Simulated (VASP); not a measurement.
# IrRu2 (P-3m1) in VASP: further runs

IrRu2 is run at these levels: PBE; tasks: single point, relaxation of cell and atoms.

Program: VASP 6.6.1. These are calculated values, not measurements. Logs are shortened: lines on timing, memory, paths and dates and some standing lists are left out, and cuts for length are marked.

### Step 1. The cell of the first run

It takes space group P-3m1 (No. 164, trigonal). The conventional cell has a = 2.708 Å, b = 2.708 Å, c = 6.646 Å, α = 90.00°, β = 90.00°, γ = 120.00°. Within 3.5 Å of Ru (site symmetry 3m) lie 9 Ru at 2.66 to 2.71 Å and 3 Ir at 2.74 Å. Ir (site symmetry -3m) has 6 Ir at 2.71 Å and 6 Ru at 2.74 Å within 3.6 Å.

### Step 2. Single point, PBE

INCAR

```
SYSTEM = IrRu2
ALGO = Normal
EDIFF = 1E-6
ENCUT = 500
GGA = PE
GGA_COMPAT = .False.
ISIF = 2
ISMEAR = -1
LASPH = .True.
LCHARG = .True.
LELF = .True.
LREAL = .False.
LVHAR = .True.
LWAVE = .False.
NBANDS = 26
NELM = 120
PREC = Accurate
SIGMA = 0.15
```

KPOINTS

```
k-points
0
Gamma
  18 18 8
  0 0 0
```

POSCAR

```
IrRu2
1.0
    2.7079239318      0.0000000000      0.0000000000
   -1.3539619659      2.3451309165      0.0000000000
    0.0000000000      0.0000000000      6.6455125533
Ru Ir
2 1
Direct
    0.3333333333      0.6666666667      0.6616401942
    0.6666666667      0.3333333333      0.3383598058
    0.0000000000      0.0000000000      0.0000000000
```

Potentials or basis: VASP PAW PBE potentials, release 64 (Ru_pv, Ir).

On the command line:

```sh
cat potpaw_PBE.64/Ru_pv/POTCAR potpaw_PBE.64/Ir/POTCAR > POTCAR
mpirun -np 1 vasp_std > vasp.out
```

OUTCAR:

```text
SYSTEM = IrRu2
   EDIFF = 1E-6
   ENCUT = 500
   GGA = PE
   ISIF = 2
   ISMEAR = -1
   LASPH = .True.
   LREAL = .False.
   NELM = 120
   PREC = Accurate

 ion  position               nearest neighbor table
   1  0.333  0.667  0.662-   2 2.66   2 2.66   2 2.66   3 2.74   3 2.74   3 2.74
   2  0.667  0.333  0.338-   1 2.66   1 2.66   1 2.66   3 2.74   3 2.74   3 2.74
   3  0.000  0.000  0.000-   1 2.74   2 2.74   2 2.74   1 2.74   2 2.74   1 2.74

  LATTYP: Found a hexagonal cell.
 ALAT       =     2.7079239318
 C/A-ratio  =     2.4540986825

  Lattice vectors:

 A1 = (   2.7079239318,   0.0000000000,   0.0000000000)
 A2 = (  -1.3539619659,   2.3451309165,   0.0000000000)
 A3 = (   0.0000000000,   0.0000000000,   6.6455125533)

Analysis of symmetry for initial positions (statically):
=====================================================================
 Subroutine PRICEL returns:
 Original cell was already a primitive cell.

 Routine SETGRP: Setting up the symmetry group for a
 hexagonal supercell.

 Subroutine GETGRP returns: Found 12 space group operations
 (whereof 12 operations were pure point group operations)
 out of a pool of 24 trial point group operations.

The static configuration has the point symmetry D_3d.

Analysis of symmetry for dynamics (positions and initial velocities):
=====================================================================
 Subroutine PRICEL returns:
 Original cell was already a primitive cell.

 Routine SETGRP: Setting up the symmetry group for a
 hexagonal supercell.

 Subroutine GETGRP returns: Found 12 space group operations
 (whereof 12 operations were pure point group operations)
 out of a pool of 24 trial point group operations.

The dynamic configuration has the point symmetry D_3d.

 Subroutine INISYM returns: Found 12 space group operations
 (whereof 12 operations are pure point group operations),
 and found     1 'primitive' translations

----------------------------------------------------------------------------------------

                                     Primitive cell

  volume of cell :      42.2019

  direct lattice vectors                    reciprocal lattice vectors
     2.707923932  0.000000000  0.000000000     0.369286592  0.213207713  0.000000000
    -1.353961966  2.345130917  0.000000000     0.000000000  0.426415427  0.000000000
     0.000000000  0.000000000  6.645512553     0.000000000  0.000000000  0.150477483

  length of vectors
     2.707923932  2.707923932  6.645512553     0.426415427  0.426415427  0.150477483

  position of ions in fractional coordinates (direct lattice)
     0.333333333  0.666666667  0.661640194
     0.666666667  0.333333333  0.338359806
     0.000000000  0.000000000  0.000000000

  ion indices of the primitive-cell ions
   primitive index   ion index
                 1           1
                 2           2
                 3           3

----------------------------------------------------------------------------------------

 KPOINTS: k-points

Automatic generation of k-mesh.
 Grid dimensions read from file:
 generate k-points for:   18   18    8

 Generating k-lattice:

  Cartesian coordinates                     Fractional coordinates (reciprocal lattice)
     0.020515922  0.011844873  0.000000000     0.055555556  0.000000000  0.000000000
     0.000000000  0.023689746  0.000000000     0.000000000  0.055555556  0.000000000
     0.000000000  0.000000000  0.018809685     0.000000000  0.000000000  0.125000000

  Length of vectors
     0.023689746  0.023689746  0.018809685

  Shift w.r.t. Gamma in fractional coordinates (k-lattice)
     0.000000000  0.000000000  0.000000000

 Subroutine IBZKPT returns following result:
 ===========================================

 Found    266 irreducible k-points:

 Following reciprocal coordinates:
            Coordinates               Weight
  0.000000  0.000000  0.000000      1.000000
  0.055556  0.000000  0.000000      6.000000
  0.111111  0.000000  0.000000      6.000000
  0.166667  0.000000  0.000000      6.000000
  0.222222  0.000000  0.000000      6.000000
  0.277778  0.000000  0.000000      6.000000
[... 16 lines left out ...]
  0.333333  0.111111  0.000000     12.000000
  0.388889  0.111111  0.000000     12.000000
 [... further k-points ...]
   k-points           NKPTS =    266   k-points in BZ     NKDIM =    266   number of bands    NBANDS=     26
   number of dos      NEDOS =    301   number of ions     NIONS =      3
   total plane-waves  NPLWV =  19200
   dimension x,y,z NGX =    20 NGY =   20 NGZ =   48
   dimension x,y,z NGXF=    40 NGYF=   40 NGZF=   96
   ions per type =               2   1
   NGX,Y,Z   is equivalent  to a cutoff of  12.28, 12.28, 12.01 a.u.
   NGXF,Y,Z  is equivalent  to a cutoff of  24.56, 24.56, 24.02 a.u.
 SYSTEM =  IrRu2
   PREC   = accura    normal or accurate (medium, high low for compatibility)
   ISTART =      0    job   : 0-new  1-cont  2-samecut
   ICHARG =      2    charge: 1-file 2-atom 10-const
   ISPIN  =      1    spin polarized calculation?
   LNONCOLLINEAR =      F non collinear calculations
   LSORBIT =      F    spin-orbit coupling
   LASPH  =      T    aspherical Exc in radial PAW
   ENCUT  =  500.0 eV  36.75 Ry    6.06 a.u.   4.94  4.94 12.12*2*pi/ulx,y,z
   NELM   =    120;   NELMIN=  2; NELMDL= -5     # of ELM steps
   EDIFF  = 0.1E-05   stopping-criterion for ELM
   LREAL  =      F    real-space projection
   EDIFFG = 0.1E-04   stopping-criterion for IOM
   NSW    =      0    number of steps for IOM
   IBRION =     -1    ionic relax: 0-MD 1-quasi-New 2-CG
   NFREE  =      0    steps in history (QN), initial steepest desc. (CG)
   ISIF   =      2    stress and relaxation
   ISYM   =      2    0-nonsym 1-usesym 2-fastsym
   POTIM  = 0.5000    time-step for ionic-motion
   TEBEG  =    0.0;   TEEND  =   0.0 temperature during run
   PSTRESS=    0.0 pullay stress
   NELECT =      37.0000    total number of electrons
   NUPDOWN=      -1.0000    fix difference up-down
   EMIN   =  10.00;   EMAX   =-10.00  energy-range for DOS
   EFERMI =   0.00;   METHOD = LEGACY
   ISMEAR =    -1;   SIGMA  =   0.15  broadening in eV -4-tet -1-fermi 0-gaus
   EFERMI_NEDOS =   21; number of points for ismear=-14 and -15
   IALGO  =     38    algorithm
   IMIX   =      4    mixing-type and parameters
     AMIX     =   0.40;   BMIX     =  1.00
     AMIX_MAG =   1.60;   BMIX_MAG =  1.00
  volume/ion in A,a.u.               =      14.07        94.93
  Fermi-wavevector in a.u.,A,eV,Ry     =   1.566864  2.960944 33.403171  2.455064
  Thomas-Fermi vector in A             =   2.669129
   LORBIT       =      0    0 simple, 1 ext, 2 COOP (PROOUT), +10 PAW based schemes
   GGA     = PE    functional components
   LHFCALC =     F    Hartree Fock is set to
   AEXX    =    0.0000 exact exchange contribution
   IVDW    =     0    specifies the selected vdW correction
   LEPSILON=     F    determine dielectric tensor
   LRPA    =     F    only Hartree local field effects (RPA)
 non-spin polarized calculation
  energy-cutoff  :      500.00
  volume of cell :       42.20
 maximum number of plane-waves:      1098
   NGX =  9   NGY =  9   NGZ = 25

 number of electron      37.0000006 magnetization

 Free energy of the ion-electron system (eV)
  ---------------------------------------------------
  ext. energy  EPLUGINS =         0.00000000
  ---------------------------------------------------
  free energy    TOTEN  =       -27.36679089 eV

  energy without entropy =      -27.14382096  energy(sigma->0) =      -27.25530592

 E-fermi :  11.5463     XC(G=0): -13.9414

 val. band max:       11.5462014697   @ k =   0.1667   0.1667   0.5000
 cond. band min:      11.5522365506   @ k =  -0.1667   0.5000   0.1250
 fundamental gap:      0.0060350810
 Fermi energy:        11.5463086202

 k-point     1 :       0.0000    0.0000    0.0000
  band No.  band energies     occupation
      1     -31.7770      2.00000
      2     -31.2132      2.00000
      3     -31.0851      2.00000
      4     -31.0851      2.00000
      5     -31.0026      2.00000
      6     -31.0026      2.00000
[... 18 lines left out ...]
     25      22.0357      0.00000
     26      22.0369      0.00000

 k-point     2 :       0.0556    0.0000    0.0000
  band No.  band energies     occupation
      1     -31.7711      2.00000
      2     -31.2211      2.00000
      3     -31.1004      2.00000
      4     -31.0916      2.00000
      5     -31.0245      2.00000
      6     -31.0068      2.00000
[... 18 lines left out ...]
     25      22.0362      0.00000
     26      22.0515      0.00000

 k-point     3 :       0.1111    0.0000    0.0000
  band No.  band energies     occupation
      1     -31.7541      2.00000
      2     -31.2543      2.00000
      3     -31.1346      2.00000
      4     -31.1098      2.00000
      5     -31.0864      2.00000
      6     -31.0191      2.00000
[... 18 lines left out ...]
     25      22.0358      0.00000
     26      22.0365      0.00000

 k-point     4 :       0.1667    0.0000    0.0000
  band No.  band energies     occupation
      1     -31.7292      2.00000
      2     -31.3298      2.00000
      3     -31.1843      2.00000
      4     -31.1561      2.00000
      5     -31.1374      2.00000
      6     -31.0382      2.00000
[... 18 lines left out ...]
     25      22.0359      0.00000
     26      22.0364      0.00000
[... 496 lines left out ...]
      1     -31.7089      2.00000
      2     -31.6557      2.00000
      3     -31.4412      2.00000
      4     -31.2732      2.00000
      5     -31.2095      2.00000
      6     -31.1523      2.00000
[... 18 lines left out ...]
     25      22.0361      0.00000
     26      22.1477      0.00000

 k-point    23 :       0.3333    0.1111    0.0000
  band No.  band energies     occupation
      1     -31.7664      2.00000
      2     -31.7208      2.00000
      3     -31.4337      2.00000
      4     -31.3140      2.00000
      5     -31.2252      2.00000
      6     -31.1755      2.00000
[... 18 lines left out ...]
     25      20.4597      0.00000
     26      22.0439      0.00000

 k-point    24 :       0.3889    0.1111    0.0000
  band No.  band energies     occupation
      1     -31.8158      2.00000
      2     -31.7601      2.00000
      3     -31.4114      2.00000
      4     -31.3461      2.00000
      5     -31.2360      2.00000
      6     -31.1925      2.00000
[... 18 lines left out ...]
     25      19.6270      0.00000
     26      22.2196      0.00000

 [... further k-points ...]

------------------------ aborting loop because EDIFF is reached ----------------------------------------

  FORCE on cell =-STRESS in cart. coord.  units (eV):
  Direction    XX          YY          ZZ          XY          YZ          ZX
  --------------------------------------------------------------------------------------
  -------------------------------------------------------------------------------------
  Total        0.0222626      0.0222626      0.0175315      0.0000000     -0.0000000      0.0000000
  in kB        0.8451890      0.8451890      0.6655750      0.0000000     -0.0000000      0.0000000
  external PRESSURE =       0.7853176 kB  Pullay stress =       0.0000000 kB

 VOLUME and BASIS-vectors are now :
 -----------------------------------------------------------------------------
  energy-cutoff  :      500.00
  volume of cell :       42.20
      direct lattice vectors                 reciprocal lattice vectors
     2.707923932  0.000000000  0.000000000     0.369286592  0.213207713  0.000000000
    -1.353961966  2.345130917  0.000000000     0.000000000  0.426415427  0.000000000
     0.000000000  0.000000000  6.645512553     0.000000000  0.000000000  0.150477483

 POSITION                                       TOTAL-FORCE (eV/Angst)
 -----------------------------------------------------------------------------------
     -0.00000      1.56342      4.39694         0.000000      0.000000     -0.017538
      1.35396      0.78171      2.24857        -0.000000      0.000000      0.017538
      0.00000      0.00000      0.00000         0.000000      0.000000      0.000000
 -----------------------------------------------------------------------------------
    total drift:                                0.000000     -0.000000      0.000000

  FREE ENERGIE OF THE ION-ELECTRON SYSTEM (eV)
  ---------------------------------------------------
  free  energy   TOTEN  =       -27.3667908944 eV

  energy  without entropy=      -27.1438209551  energy(sigma->0) =      -27.25530592
```

Wall time 6 min (1 thread of Oxide Virtual Turin-like, shared host); peak memory 0.32 GiB.

What came out:

- Free energy: -27.3668 eV
- Pressure: 0.1 GPa
- Largest force: 0.018 eV/Å
- Band gap on the k mesh: zero (an odd number of electrons rules out a gap without spin polarisation)

Forces on the atoms (eV/Å):
```
Ru   0.000  0.000 -0.018
Ru   0.000  0.000  0.018
Ir   0.000  0.000  0.000
```

Levels at points of the mesh, in eV from the Fermi level:
```csv
k point,band 14,band 15,band 16,band 17,band 18,band 19,band 20,band 21,band 22,band 23
"(0.00, 0.00, 0.00)",-2.63,-2.44,-2.44,-2.27,-1.92,-0.44,-0.44,0.23,0.23,0.67
"(0.50, 0.00, 0.00)",-2.29,-2.10,-2.00,1.31,1.48,1.59,1.95,1.98,2.82,3.98
"(0.00, 0.00, 0.50)",-2.54,-2.54,-2.27,-2.27,-0.77,-0.77,-0.40,-0.40,0.47,1.45
"(0.50, 0.00, 0.50)",-1.29,-1.17,-0.21,0.30,0.43,1.35,1.42,1.64,1.79,4.58
```

Caveat: spin-orbit coupling is left out, which moves the levels of the heavy elements.

### Step 3. Relaxation of cell and atoms, PBE

This run uses another cell than the first one, of 14.04 Å³/atom.

INCAR

```
SYSTEM = IrRu2
  ALGO = Normal
  EDIFF = 1E-7
  EDIFFG = -0.001
  ENCUT = 500
  GGA = PE
  GGA_COMPAT = .FALSE.
  IBRION = 2
  ISIF = 3
  ISMEAR = -1
  LASPH = .TRUE.
  LCHARG = .FALSE.
  LREAL = .FALSE.
  LWAVE = .FALSE.
  NELM = 120
  NELMIN = 4
  NSW = 80
  PREC = Accurate
  SIGMA = 0.15
```

KPOINTS

```
k-points
0
G
  18 18 8
  0 0 0
```

POSCAR

```
IrRu2
1.0
    2.7059791831      0.0000000000      0.0000000000
   -1.3529895915      2.3434467147      0.0000000000
    0.0000000000      0.0000000000      6.6416356000
Ru Ir
2 1
Direct
    0.3333333333      0.6666666667      0.6616800000
    0.6666666667      0.3333333333      0.3383200000
    0.0000000000      0.0000000000      0.0000000000
```

Potentials or basis: VASP PAW PBE potentials, release 64 (Ru_pv, Ir).

On the command line:

```sh
cat potpaw_PBE.64/Ru_pv/POTCAR potpaw_PBE.64/Ir/POTCAR > POTCAR
mpirun -np 1 vasp_std > vasp.out
```

Run time: 31 min. Hardware: 1 thread of Oxide Virtual Turin-like, shared host; peak memory 0.31 GiB.

It converged, with:

- Free energy: -27.3667 eV
- Relaxed volume: 14.07 Å³/atom
- Relaxed cell: a = 2.708 Å, b = 2.708 Å, c = 6.646 Å, α = 90.00°, β = 90.00°, γ = 120.00°
- Space group after relaxing (to 0.1 Å): P-3m1 (No. 164)
- Energy gained by relaxing: 0.1 meV/atom
- Ionic steps: 12
- Pressure after relaxing: 0.0 GPa

Step by step:
```csv
step,energy change (eV),largest force (eV/Å),pressure (GPa),volume (Å³)
1,0.0000,0.0212,0.73,42.12
2,0.0018,0.0111,-2.18,42.51
3,-0.0002,0.0185,-0.01,42.21
4,-0.0002,0.0185,-0.02,42.22
5,-0.0002,0.0027,-0.01,42.21
6,-0.0002,0.0005,-0.01,42.21
7,-0.0002,0.0003,0.02,42.21
8,-0.0002,0.0000,0.01,42.21
9,-0.0002,0.0001,0.01,42.21
10,-0.0002,0.0000,0.01,42.21
11,-0.0002,0.0001,-0.02,42.22
12,-0.0002,0.0001,0.00,42.21
```

Final structure:
```
Ru Ir
1.0
     2.70817    0.00000    0.00000
    -1.35409    2.34534    0.00000
     0.00000    0.00000    6.64621
Ru Ir
2 1
Direct
  0.33333 0.66667 0.66150
  0.66667 0.33333 0.33850
  0.00000 0.00000 0.00000
```

Levels at points of the mesh, in eV from the Fermi level:
| k point | band 14 | band 15 | band 16 | band 17 | band 18 | band 19 | band 20 | band 21 | band 22 |
| --- | --- | --- | --- | --- | --- | --- | --- | --- | --- |
| (0.00, 0.00, 0.00) | -2.63 | -2.44 | -2.44 | -2.27 | -1.91 | -0.44 | -0.44 | 0.23 | 0.23 |
| (0.50, 0.00, 0.00) | -2.28 | -2.10 | -2.00 | 1.31 | 1.48 | 1.59 | 1.95 | 1.98 | 2.82 |
| (0.00, 0.00, 0.50) | -2.54 | -2.54 | -2.27 | -2.27 | -0.77 | -0.77 | -0.40 | -0.40 | 0.47 |
| (0.50, 0.00, 0.50) | -1.29 | -1.17 | -0.22 | 0.31 | 0.43 | 1.35 | 1.42 | 1.64 | 1.79 |

Caveat: the highest band isn't always empty, so the run may have too few bands; spin-orbit coupling is left out, which moves the levels of the heavy elements.

The «fundamental gap» in VASP's log is the distance between the sampled levels on either side of the Fermi energy, which even a metal has on a finite mesh.

Refining the calculation:

The output of one of the VASP runs behind these results (IrRu2, PBE, 18×18×8 mesh) holds a warning:

```
Your highest band is occupied at some k-points! Unless you are
performing a calculation for an insulator or semiconductor, without
unoccupied bands, you have included TOO FEW BANDS!! Please increase
the parameter NBANDS in file INCAR to ensure that the highest band
is unoccupied at all k-points. It is always recommended to include
a few unoccupied bands to accelerate the convergence of
molecular-dynamics runs (even for insulators or semiconductors),
since the presence of unoccupied bands improves wavefunction
prediction and helps to suppress 'band-crossings'.
```

With 22 bands the highest one wasn't always empty. A run without an empty band can't tell whether further states should be occupied, and if they should, its results are off.

So the calculation was run again with this line in the INCAR, all else as before:

```
NBANDS = 31
```

The warning no longer appears.

|  | first run | second run |
| --- | --- | --- |
| energy per atom, σ → 0 (eV) | -9.0851 | -9.0851 |
| relaxed volume per atom (Å³) | 14.07 | 14.07 |
| relaxed length of the first cell vector (Å) | 2.708 | 2.708 |
| relaxed length of the third cell vector (Å) | 6.646 | 6.646 |

Here the values hardly move, which could only be known by checking.

Both runs used VASP 6.6.1, the later one in a build with local bug fixes. The second took 14 min on one core of an Intel Xeon Platinum 8259CL, on a shared host.
